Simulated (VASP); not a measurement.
Write the native input for VASP 6.6.1 that does the following.

```
Task                   : dielectric tensor
Functional             : r2SCAN
Potentials or basis    : VASP PAW PBE potentials, release 64 (In_d, P)
Cutoff                 : 520 eV
k mesh                 : 6 × 6 × 6
Occupations            : gaussian, width 0.01 eV
Spin                   : no spin polarisation
Dipole correction      : no
Further INCAR settings : ALGO = Normal; EDIFF = 1e-08
```

The structure of InP lies in POSCAR:

```
InP
1.0
    0.0000000000      3.0128633875      2.8871300864
    3.0128633875      0.0000000000      2.8871300864
    3.0128633875      3.0128633875      0.0000000000
In P
1 1
Direct
    0.0000000000      0.0000000000      0.0000000000
    0.2500000000      0.2500000000      0.2500000000
```

This cell differs from its parent crystal: epitaxial xy strain +2.0%.

One way to write it, as run:

INCAR

```
PREC = Accurate
ENCUT = 520
EDIFF = 1E-8
ISMEAR = 0
SIGMA = 0.01
LREAL = F
LASPH = T
NELM = 80
ALGO = Normal
ISIF = 2
LWAVE = F
LCHARG = F
METAGGA = R2SCAN
LMIXTAU = T
LCALCEPS = T
```

KPOINTS

```
regular mesh
0
Gamma
  6 6 6
```

Potentials or basis: VASP PAW PBE potentials, release 64 (In_d, P).

Run with:

```bash
$ cat potpaw_PBE.64/In_d/POTCAR potpaw_PBE.64/P/POTCAR > POTCAR
$ mpirun -np 1 vasp_std > vasp.out
```

Results of the run:

The band gap on the k mesh is 0.79 eV and the electronic dielectric tensor (diagonal) is 9.55, 9.55, 9.35. The born charges (mean of the diagonal) is In +2.60; P -2.60 e.

Caveat: the cell differs from its parent crystal (epitaxial xy strain +2.0%); semilocal functionals underestimate gaps, and a narrow one can read as zero; spin-orbit coupling is left out, which moves the levels of the heavy elements.

Run time: 26 min on 1 thread of Intel(R) Xeon(R) 6975P-C (Granite Rapids) (shared host), peak memory 0.45 GiB.

Checking the settings:

There is a warning in the output of the VASP run above:

```
One or more components of EFIELD_PEAD are too large for comfort. In
all probability, you are too near to the onset of Zener tunneling.
Possible SOLUTIONS:
) Choose a smaller electric field.
) Use a less dense grid of k-points.
```

The finite field is too strong for this gap and k mesh. Near the onset of Zener tunnelling the polarised state is no longer stable, and the response needn't be linear. A weaker field also needs a tight EDIFF, as the signal shrinks with it.

So the calculation was run again with this line in the INCAR, all else as before:

```
EFIELD_PEAD = 0.002 0.002 0.002
```

The warning no longer appears.

|  | first run | second run |
| --- | --- | --- |
| electronic dielectric constant, mean of the diagonal | 9.49 | 9.31 |
| largest Born charge in size, mean of the diagonal (e) | 2.60 | 2.59 |

With the change the dielectric constant falls by 0.18 (1.9 %). The weaker field's signal is nearer the noise of the electronic convergence, so the difference is a guide to the uncertainty rather than a correction.

Both runs used VASP 6.6.1, the later one in a build with local bug fixes that don't change this comparison. The second took 31 min on one core of an Intel Xeon Platinum 8375C, on a shared host.
